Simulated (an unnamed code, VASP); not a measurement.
# Zn2Re (Zn-Re-Zn stack, (111) layers): VASP beside the unnamed code, part 2 of 2

Wanted: the spread between two codes on one cell, functional and k mesh. Of the first pair: The structure shown is the start of the unnamed-code relaxation below; VASP solves that cell, so the two are compared at the walk's first step.

VASP 6.6.1 and the unnamed code.

So far. Step 6 (VASP: single point, PBE, relaxed cell, pair 2): The run ends at a pressure of 0.01 GPa, with forces up to 0.018 eV/Å.

## (7) Differences

What differs besides the data sets and the points named for the pairs above, as far as they apply: the data sets hold 39 valence electrons in the unnamed code (on its PAW soft_1 files) and 31 in VASP. Total energies have different zeros and are not compared.

The largest component of a force difference here is 18 meV/Å. Where the cell holds vacuum, a pressure given here is an average over it and none of the material.

## (8) VASP: zone-centre phonons, PBE

Second derivatives magnify differences that forces hide, and they need a tight electronic threshold.

INCAR

```
SYSTEM = Zn2Re
PREC = Accurate
ENCUT = 600
EDIFF = 1E-08
NELM = 120
ISMEAR = 1
SIGMA = 0.2
LREAL = .FALSE.
ALGO = Normal
GGA = PE
NBANDS = 21
LASPH = .TRUE.
LORBIT = 11
LWAVE = .FALSE.
LCHARG = .FALSE.
ISIF = 2
LDIPOL = .TRUE.
IDIPOL = 3
DIPOL = 0.5 0.5 0.236
LVHAR = .TRUE.
IBRION = 8
GGA_COMPAT = .FALSE.
NELMDL = -8
KPAR = 2
```

POSCAR

```
Zn2Re
1.0
    2.6761914033     -0.0000028095      0.0000000000
   -1.3380932686      2.3176511454      0.0000000000
    0.0000000000      0.0000000000     32.7808944788
Zn Re
2 1
Direct
    0.0000000000      0.0000000000      0.1653401574
    0.6666666667      0.3333333333      0.3072049103
    0.3333333333      0.6666666667      0.2362725338
```

KPOINTS

```
Automatic mesh
0
Gamma
8 8 1
0 0 0
```

The projector-augmented-wave data sets are Zn and Re (PBE family, release 64).

Command:

```
mpirun -np 2 vasp_std
```

Numbers of over 12 decimals in the logs are rounded to 6 here.

What it wrote:

```text
[... set-up lines as in an earlier step ...]
 entering main loop
       N       E                     dE             d eps       ncg     rms          rms(c)
DAV:   1     0.164938799156E+03    0.16494E+03   -0.14294E+04   582   0.146E+03
DAV:   2    -0.399779449414E+01   -0.16894E+03   -0.16145E+03   694   0.356E+02
DAV:   3    -0.144542452705E+02   -0.10456E+02   -0.10236E+02   632   0.103E+02
DAV:   4    -0.146522113509E+02   -0.19797E+00   -0.19486E+00   598   0.100E+01
[...]
DAV:  28    -0.136146473738E+02   -0.15722E-07    0.47179E-10   315   0.492E-04    0.544E-05
DAV:  29    -0.136146473843E+02   -0.10502E-07    0.52753E-10   295   0.361E-04    0.439E-05
DAV:  30    -0.136146473890E+02   -0.47039E-08    0.66573E-10   295   0.327E-04
   1 F= -.13614647E+02 E0= -.13617604E+02  d E =0.887019E-02
 Linear response reoptimize wavefunctions to high precision
DAV:   1    -0.136146473909E+02   -0.18231E-08    0.73903E-10   280   0.277E-04
DAV:   2    -0.136146473908E+02    0.72760E-10    0.76772E-10   290   0.237E-04
 Linear response DOF=           4
 Linear response progress:
[...]
RMM:  12    -0.139650905007E+00    0.15818E-06   -0.25901E-08  2025   0.163E-04    0.550E-06
RMM:  13    -0.139650860673E+00    0.44334E-07   -0.21758E-08  2062   0.845E-05    0.776E-06
RMM:  14    -0.139650856848E+00    0.38248E-08   -0.65321E-09  1867   0.527E-05    0.325E-06
 first order change of Fermi-energy  -0.19216E-03
 force on displaced ion       3 direction 1 :  -1.530   0.000   0.000
 Linear response progress:
  Degree of freedom:   4/  4
       N       E                     dE             d eps       ncg     rms          rms(c)
RMM:   1    -0.813494261761E+00   -0.81349E+00   -0.69666E+00   600   0.102E+02
RMM:   2    -0.372231195872E+00    0.44126E+00   -0.23423E+00   749   0.132E+01    0.712E-01
RMM:   3    -0.606073376989E+00   -0.23384E+00   -0.38899E+00   857   0.775E+00    0.902E-01
RMM:   4    -0.206794361019E+00    0.39928E+00    0.39246E-02   779   0.228E+00    0.372E-01
[...]
RMM:  23    -0.214545178530E+00    0.98923E-07   -0.26720E-09  1012   0.126E-04    0.114E-05
RMM:  24    -0.214545149791E+00    0.28739E-07   -0.13414E-08  1022   0.318E-05    0.484E-06
RMM:  25    -0.214545145583E+00    0.42077E-08   -0.89543E-09  1020   0.187E-05    0.789E-07
 first order change of Fermi-energy   0.17045E+00
 force on displaced ion       3 direction 3 :   0.000  -0.000 -17.353
 Linear response finished
```

From OUTCAR (step 8):

```text
  Total        0.0876950      0.0876950     -0.1692133     -0.0000000      0.0000000      0.0000000
  in kB        0.6910347      0.6910347     -1.3333963     -0.0000000      0.0000000      0.0000000
  external PRESSURE =       0.0162244 kB  Pullay stress =       0.0000000 kB

 POSITION                                       TOTAL-FORCE (eV/Angst)
 -----------------------------------------------------------------------------------
      0.00000      0.00000      5.42000         0.000000      0.000000      0.033095
      1.33810      0.77255     10.07045        -0.000000     -0.000000     -0.033095
      0.00000      1.54510      7.74522        -0.000000      0.000000      0.000000
 -----------------------------------------------------------------------------------
    total drift:                               -0.000000     -0.000000     -0.000119

[... 2 further parts left out ...]
```

Energies printed during the response cycles are not total energies of the cell.

## (9) the unnamed code: zone-centre phonons, PBE

The same cell, functional, mesh and smearing now go to the unnamed code, which takes its cutoff from its data sets.

The cell is taken from a series of runs on this material, whose earlier steps may have relaxed, scaled, displaced or heated it; both programs get it as it stands.

input.yaml

```yaml
crystal:
  lattice:
    - [2.6761914033, -2.8095e-06, 0.0]
    - [-1.3380932686, 2.3176511454, 0.0]
    - [0.0, 0.0, 32.7808944788]
  atoms:
    - { symbol: Zn, position: [0.0, 0.0, 0.1653401574] }
    - { symbol: Re, position: [0.3333333333, 0.6666666667, 0.2362725338] }
    - { symbol: Zn, position: [0.6666666667, 0.3333333333, 0.3072049103] }
  periodic: [true, true, false]
kpoints:
  mp_grid: { grid: [8, 8, 1] }
hamiltonian:
  xc: pbe
  pseudopotentials: { kind: paw, paw: { folder: soft_1 } }
scf:
  occupations: { method: methfessel_paxton, width: 0.2 }
output:
  eigenvalues: true
phonons:
  method: dfpt
  qmesh: [2, 2, 1]
  temperatures: { t_max: 1000, t_step: 50 }
  qpath:
    path:
      - [0.0, 0.0, 0.0]
      - [0.5, 0.0, 0.0]
      - [0.33333333, 0.33333333, 0.0]
      - [0.0, 0.0, 0.0]
    npoints: 10
```

Command:

```
dft run input.yaml --threads 4 --pin off --max-ram 12288MiB --backend cpu --events-out ev --progress --plain --runs-dir out
```

What it wrote:

```text
[...]
largest difference from the sums on the solved wave vectors: F 1.20e-1 eV, S 1.85e-4 and C_V 6.42e-5 eV/K
  zero-point energy: 0.073038 eV/cell   skipped modes (ω ≤ 0): 3   left out of the sums: 4.93e-4 of the cell's modes: C_V's classical limit lies that fraction below 3 k_B per atom; for a crystal, a wire or a layer, F and S can be off by more, and a phonons.interpolated_qmesh denser along its periods is the remedy for the sampling
[key lines of the parts left out:]
SCF converged after 11 iterations
Free energy (F): -17506.328951 eV
Fermi energy:    -4.607113 eV
```

Wall time 71 s (4 threads of Arm Neoverse V2, shared host); peak memory 0.93 GiB.

## (10) Side by side

What differs besides the data sets and the points named for the pairs above, as far as they apply: VASP's run holds the zone centre alone; the data sets hold 39 valence electrons in the unnamed code (on its PAW soft_1 files) and 31 in VASP; the cutoff is 420 eV in the unnamed code and 600 eV in VASP. Total energies have different zeros and are not compared.

Compared:

| quantity | unnamed code | VASP | difference |
| --- | --- | --- | --- |
| frequency 1 of the sorted lists (cm⁻¹) | 0.0 | -226.2 | +226.2 |

That frequency is where the two lists differ most. Here are all the zone-centre modes by rising frequency (cm⁻¹; imaginary ones negative). Three are rigid translations and should lie at zero:

| program | modes |
| --- | --- |
| unnamed code | 0.0, 0.0, 0.0, 63.3, 63.3, 73.7, 73.7, 142.5, 166.5 |
| VASP | -226.2, -0.6, -0.6, 60.7, 60.7, 72.9, 72.9, 142.7, 160.7 |

Not compared: the zone-centre modes one by one (VASP has an acoustic mode far from zero). Where the cell holds vacuum, a pressure given here is an average over it and none of the material.

## (11) Outcome

```
r.m.s. force difference (single point, PBE, start cell, pair 1)          : 5.6 meV/Å
r.m.s. force difference (single point, PBE, relaxed cell, pair 2)        : 8.4 meV/Å
difference in frequency 1 of the sorted lists (zone-centre phonons, PBE) : 226 cm⁻¹
```

The r.m.s. force difference is 8.4 meV/Å (single point, PBE, relaxed cell, pair 2), within the 12 meV/Å picked in this series as the mark of a large difference. The data sets hold unlike numbers of valence electrons (39 in the unnamed code and 31 in VASP), so part of the differences may come from the potentials. What causes the difference of the zone-centre phonons, PBE pair stays open here. 1 further pair of this series is not shown here. How closely two codes agree says nothing of how well the functional describes the real material.

## Going back: the dipole correction in a response run

The input of VASP's phonon run in step 8 combines linear response (IBRION = 8) with the dipole correction (LDIPOL). VASP doesn't warn of that, but in this version the combination can spoil the modes that move atoms along the normal. The modes show it: a free slab can be moved in any direction at no cost, so three of them must be zero, yet only two lie within 10 cm⁻¹ of zero.

The rerun leaves the dipole correction out. Changes to INCAR:

```diff
-LDIPOL = .TRUE.
-IDIPOL = 3
-DIPOL = 0.5 0.5 0.236
-LVHAR = .TRUE.
-KPAR = 2
+KPAR = 4
```

KPAR shares the k points among the ranks. Before and after:

| run | LDIPOL |
| --- | --- |
| first run | on |
| rerun | off |
| finite displacements | on |

The modes in cm⁻¹, with imaginary ones negative and each column sorted, so that a row need not be the same vibration throughout:

| no. | first run | rerun | finite displacements | unnamed code, unchanged |
| --- | --- | --- | --- | --- |
| 1 | -226.2 | -0.6 | -0.4 | 0.0 |
| 2 | -0.6 | -0.6 | -0.4 | 0.0 |
| 3 | -0.6 | -0.1 | 0.0 | 0.0 |
| 4 | 60.7 | 60.7 | 61.4 | 63.3 |
| 5 | 60.7 | 60.7 | 61.4 | 63.3 |
| 6 | 72.9 | 72.9 | 73.0 | 73.7 |
| 7 | 72.9 | 72.9 | 73.0 | 73.7 |
| 8 | 142.7 | 142.8 | 143.3 | 142.5 |
| 9 | 160.7 | 167.5 | 167.6 | 166.5 |

Finite displacements (IBRION = 6) are an independent check, and do work with the dipole correction. Row by row, the rerun and that check differ by at most 0.8 cm⁻¹. The first run was on 2 MPI ranks of AMD EPYC 7R43 (Zen 3), shared host. The new runs used another build of VASP 6.6.1, on 4 MPI ranks of AMD EPYC (Zen 3) in a virtual machine, shared host.

Row by row, the first run and the rerun differ most at no. 1 (-226.2 against -0.6 cm⁻¹) and no. 9 (160.7 against 167.5 cm⁻¹). Row by row, the rerun and the unnamed code differ by at most 2.7 cm⁻¹. These values supersede the first ones. Other numbers and conclusions above still rest on the first settings, and may be off too.

[Lines on the potential files, build, host, timing and source positions are cut from VASP's logs without a mark.]

[Logs are printed without paths, hosts, clocks, repeated set-up lines and the standing remarks that a program may print on its own settings, such as how far it seeks lower states.]

[Hosts, paths, dates, database ids (printed as entryN), source tags and the programs' standing remarks are cut or masked in the printed files.]

[VASP runs that did not converge can be left out without a line of their own.]
